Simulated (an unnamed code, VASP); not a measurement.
# SnS2 in two plane-wave programs, part 3 of 3

One calculation is typed for both programs; each brings its own data sets. How far apart do they land? The cell is taken from a series of runs on this material, whose earlier steps may have relaxed, scaled, displaced or heated it; both programs get it as it stands.

VASP 6.6.1 and the unnamed code.

So far: unnamed code: zone-centre phonons, PBE, pair 1; VASP: zone-centre phonons, PBE, pair 1; Comparison; the unnamed code: zone-centre phonons, PBE, pair 2; VASP: zone-centre phonons, PBE, pair 2; Differences.

## Step 8: unnamed code: zone-centre phonons, PBE, pair 3

Level of this step: the unnamed code beside VASP: Kohn-Sham DFT, plane waves, PBE (unnamed code).

Second derivatives magnify differences that forces hide, and they need a tight electronic threshold.

The cell is taken from a series of runs on this material, whose earlier steps may have relaxed, scaled, displaced or heated it; both programs get it as it stands.

Contents of input.yaml:

```yaml
crystal:
  lattice:
    - [3.6508303766, 0.0, 0.0]
    - [-1.8254151883, 3.1304077733, 0.0]
    - [0.0, 0.0, 30.0]
  atoms:
    - { symbol: Sn, position: [0.333118377, 0.666236754, 0.3333333333] }
    - { symbol: S, position: [0.6667741448, 0.3335482897, 0.3871406147] }
    - { symbol: S, position: [0.6667741448, 0.3335482897, 0.279526052] }
  periodic: [true, true, false]
kpoints:
  mp_grid: { grid: [9, 9, 1] }
hamiltonian:
  xc: pbe
  pseudopotentials: { kind: paw, paw: { folder: soft_1 } }
scf:
  occupations: { method: fixed }
output:
  eigenvalues: true
phonons:
  method: dfpt
```

Run with:

```console
$ dft run input.yaml --threads 4 --pin off --max-ram 16384MiB --backend cpu --events-out ev --progress --plain --runs-dir out
```

Numbers of over 12 decimals in the logs are rounded to 6 here.

Log:

```text
[...]
Crystal: 3 atoms, lattice volume = 342.858 Å³
Basis set: ecut = 420 eV, 6609 PW (Γ), exchange–correlation on 50×50×432 points (8 copies of the dense FFT grid, shifted against one another)
Bands: 17, of which v1, the nominal top of the filled ones, is band 13 counted from 1 (12 counted from 0)
Symmetry: 4 space group operations
k-points: 25 of 81 (irreducible under 2 space group operations, time reversal used)
[...]
k-point 2: bands = [... 9 lower, -8.4646, -7.9751, -7.2729, -6.7682, -4.6505, -2.6836, -0.8700, -0.8317]
  k-point 24: bands = [... 9 lower, -9.6568, -9.6437, -7.7390, -6.8181, -4.6734, -2.8169, -0.8735, -0.1724]
  ° read free of the cell's end (the report's vacuum.weakly_bound_levels)
[...]
ASR residual: 3.795e-4 → 0.000e0 eV/Å²; symmetrization residual: 5.300e-6 eV/Å²
  ASR residual per site (eV/Å²): 3.80e-4 9.42e-5 9.42e-5
  Γ frequencies (cm⁻¹): -125.11 -120.38 0.00 0.00 0.00 180.34 183.34 331.01 348.87
[...]
[key lines of the parts left out:]
SCF converged after 10 iterations
Free energy (F): -7828.697671 eV
Fermi energy:    -6.441211 eV
```

Run time: 36 s. Hardware: 4 threads of Arm Neoverse V1, shared host; peak memory 0.99 GiB.

## Step 9: VASP: zone-centre phonons, PBE, pair 3

The same cell, functional and mesh now go to VASP, with its own data sets.

Contents of INCAR:

```
SYSTEM = SnS2
PREC = Accurate
ENCUT = 500
EDIFF = 1E-08
NELM = 120
ISMEAR = 0
SIGMA = 0.01
LREAL = .FALSE.
ALGO = Normal
GGA = PE
NBANDS = 19
LORBIT = 11
LWAVE = .FALSE.
LCHARG = .FALSE.
ISIF = 2
LDIPOL = .TRUE.
IDIPOL = 3
DIPOL = 0.5 0.5 0.333
LVHAR = .TRUE.
IBRION = 8
LASPH = .TRUE.
GGA_COMPAT = .FALSE.
EFERMI = MIDGAP
NELMDL = -8
KPAR = 2
```

Contents of POSCAR:

```
SnS2
1.0
    3.6508303766      0.0000000000      0.0000000000
   -1.8254151883      3.1304077733      0.0000000000
    0.0000000000      0.0000000000     30.0000000000
Sn S
1 2
Direct
    0.3331183770      0.6662367540      0.3333333333
    0.6667741448      0.3335482897      0.3871406147
    0.6667741448      0.3335482897      0.2795260520
```

Contents of KPOINTS:

```
Automatic mesh
0
Gamma
9 9 1
0 0 0
```

Potentials, in the order of the species: Sn_d and S (PBE family, release 64).

Run with:

```console
$ mpirun -np 2 vasp_std
```

Log:

```text
[... set-up lines as in an earlier step ...]
 entering main loop
       N       E                     dE             d eps       ncg     rms          rms(c)
DAV:   1     0.181452040534E+03    0.18145E+03   -0.10449E+04  1150   0.101E+03
DAV:   2     0.103237356427E+02   -0.17113E+03   -0.16772E+03  1303   0.222E+02
DAV:   3    -0.122825348597E+02   -0.22606E+02   -0.22374E+02  1210   0.915E+01
DAV:   4    -0.129814340122E+02   -0.69890E+00   -0.69771E+00  1363   0.197E+01
[...]
DAV:  26    -0.123525382421E+02   -0.25525E-07    0.12463E-11   956   0.846E-05    0.681E-05
DAV:  27    -0.123525382541E+02   -0.11907E-07    0.91132E-11   945   0.510E-05    0.152E-05
DAV:  28    -0.123525382559E+02   -0.18545E-08    0.27675E-10   805   0.207E-05
   1 F= -.12352538E+02 E0= -.12352538E+02  d E =0.000000E+00
 Linear response reoptimize wavefunctions to high precision
DAV:   1    -0.123525382580E+02   -0.20545E-08    0.26142E-10   873   0.211E-05
DAV:   2    -0.123525382580E+02   -0.10914E-10    0.27606E-10   724   0.798E-06
 Linear response DOF=           6
 Linear response progress:
[...]
RMM:  10    -0.100982979689E+00   -0.10189E-06    0.49604E-08  1954   0.115E-04    0.137E-05
RMM:  11    -0.100983033895E+00   -0.54206E-07   -0.46858E-08  2174   0.409E-05    0.125E-05
RMM:  12    -0.100983043226E+00   -0.93301E-08    0.91232E-08  1955   0.165E-05    0.513E-06
 first order change of Fermi-energy   0.70339E-01
 force on displaced ion       2 direction 2 :   0.000  -0.398  -0.064
 Linear response progress:
  Degree of freedom:   6/  6
       N       E                     dE             d eps       ncg     rms          rms(c)
RMM:   1    -0.166123767128E+00   -0.16612E+00   -0.10314E-01  2278   0.214E+00
RMM:   2    -0.135474260188E+00    0.30650E-01   -0.15232E-02  1959   0.654E-01    0.258E-01
RMM:   3    -0.133547823859E+00    0.19264E-02   -0.56714E-03  1780   0.280E-01    0.154E-01
RMM:   4    -0.132942266007E+00    0.60556E-03   -0.71278E-04  1815   0.126E-01    0.545E-02
[...]
RMM:  17    -0.133467943351E+00    0.43188E-06    0.24191E-07  1905   0.588E-05    0.694E-06
RMM:  18    -0.133467740182E+00    0.20317E-06   -0.45789E-08  1801   0.470E-05    0.296E-06
RMM:  19    -0.133467744287E+00   -0.41051E-08    0.14407E-08  1869   0.187E-05    0.199E-06
 first order change of Fermi-energy   0.27398E+00
 force on displaced ion       2 direction 3 :  -0.000  -0.074 -12.818
 Linear response finished
```

Parts of OUTCAR (step 9):

```text
  Total       -0.6595570     -0.1931218     -0.0565155      0.0000000      0.0000000      0.0000000
  in kB       -3.0821169     -0.9024604     -0.2640974      0.0000000      0.0000000      0.0000000
  external PRESSURE =      -1.4162249 kB  Pullay stress =       0.0000000 kB

 POSITION                                       TOTAL-FORCE (eV/Angst)
 -----------------------------------------------------------------------------------
     -0.00000      2.08559     10.00000         0.000000      0.000437      0.000000
      1.82542      1.04414     11.61422         0.000000     -0.000219     -0.009557
      1.82542      1.04414      8.38578         0.000000     -0.000219      0.009557
 -----------------------------------------------------------------------------------
    total drift:                               -0.000000      0.000358      0.000030

[... 1 part as in an earlier step ...]

[... 1 further part left out ...]
```

## Step 10: Comparison

Both answers:

```
                              quantity  unnamed  VASP  difference
frequency 3 of the sorted lists (cm⁻¹)     0.0  -55.6       +55.6
```

That frequency is where the two lists differ most. Here are all the zone-centre modes by rising frequency (cm⁻¹; imaginary ones negative). Three are rigid translations and should lie at zero:

```
program                                                          modes
 unnamed     -125.1, -120.4, 0.0, 0.0, 0.0, 180.3, 183.3, 331.0, 348.9
   VASP  -126.7, -121.9, -55.6, -0.4, -0.2, 179.2, 182.3, 348.7, 349.4
```

Not compared: the zone-centre modes one by one (VASP has an acoustic mode far from zero). Where the cell holds vacuum, a pressure given here is an average over it and none of the material.

## Step 11: Summary of results

```json
{"difference in frequency 3 of the sorted lists (zone-centre phonons, PBE, pair 1)": "55 cm⁻¹", "difference in frequency 3 of the sorted lists (zone-centre phonons, PBE, pair 2)": "55 cm⁻¹", "difference in frequency 3 of the sorted lists (zone-centre phonons, PBE, pair 3)": "56 cm⁻¹"}
```

The difference in frequency 3 of the sorted lists is 55 cm⁻¹ (zone-centre phonons, PBE, pair 1). What causes the difference of the zone-centre phonons, PBE, pair 1 pair stays open here. What causes the difference of the zone-centre phonons, PBE, pair 2 pair stays open here. What causes the difference of the zone-centre phonons, PBE, pair 3 pair stays open here. Such differences can come from data sets, numerical settings and the points named under the comparisons, not from the functional's error against experiment.

## Going back: the dipole correction in a response run

Steps 3 and 6, named below, aren't in this part.

The input of VASP's phonon run in step 6 combines linear response (IBRION = 8) with the dipole correction (LDIPOL). VASP doesn't warn of that, but in this version the combination can spoil the modes that move atoms along the normal. The modes show it: a free slab can be moved in any direction at no cost, so three of them must be zero, yet only two lie within 10 cm⁻¹ of zero.

The rerun leaves the dipole correction out. Changes to INCAR:

```diff
-LDIPOL = .TRUE.
-IDIPOL = 3
-DIPOL = 0.5 0.5 0.333
-LVHAR = .TRUE.
-KPAR = 2
+KPAR = 4
```

KPAR shares the k points among the ranks. The runs of the test:

| run | LDIPOL |
| --- | --- |
| first run | on |
| rerun | off |
| finite displacements | on |

The modes in cm⁻¹, with imaginary ones negative and each column sorted, so that a row need not be the same vibration throughout:

| no. | first run | rerun | finite displacements |
| --- | --- | --- | --- |
| 1 | -121.0 | -121.0 | -121.3 |
| 2 | -121.0 | -121.0 | -121.3 |
| 3 | -55.5 | -0.1 | -0.1 |
| 4 | 0.0 | 0.0 | -0.1 |
| 5 | 0.0 | 0.0 | -0.1 |
| 6 | 183.7 | 183.7 | 183.6 |
| 7 | 183.7 | 183.7 | 183.6 |
| 8 | 350.0 | 335.0 | 335.7 |
| 9 | 353.4 | 349.8 | 349.8 |

Finite displacements (IBRION = 6) are an independent check, and do work with the dipole correction. Row by row, the rerun and that check differ by at most 0.7 cm⁻¹. The first run was on 2 MPI ranks of Intel Xeon Platinum 8259CL at 2.50GHz (Skylake/Cascade Lake), shared host. The new runs used another build of VASP 6.6.1, on 4 MPI ranks of AMD EPYC (Zen 4) in a virtual machine, shared host.

Other runs of this study shared this setting, and were rerun too (modes are numbered from the lowest):

| run | quantity | first | rerun |
| --- | --- | --- | --- |
| PBE phonon run, first cell vector 3.615 Å (step 3) | mode 3 (cm⁻¹) | -55.4 | -0.2 |
|  | mode 8 (cm⁻¹) | 351.2 | 338.9 |
| PBE phonon run, first cell vector 3.651 Å (step 9) | mode 3 (cm⁻¹) | -55.6 | -0.4 |
|  | mode 8 (cm⁻¹) | 348.7 | 331.0 |

Row by row, the first run and the rerun differ most at no. 3 (-55.5 against -0.1 cm⁻¹) and no. 8 (350.0 against 335.0 cm⁻¹). The new values replace the first ones. The other numbers above are still those of the first settings.

[Lines on the potential files, build, host, timing and source positions are cut from VASP's logs without a mark.]

[Logs are printed without paths, hosts, clocks, repeated set-up lines and the standing remarks that a program may print on its own settings, such as how far it seeks lower states.]

[Hosts, paths, dates, database ids (printed as entryN), source tags and the programs' standing remarks are cut or masked in the printed files.]

[VASP runs that did not converge can be left out without a line of their own.]
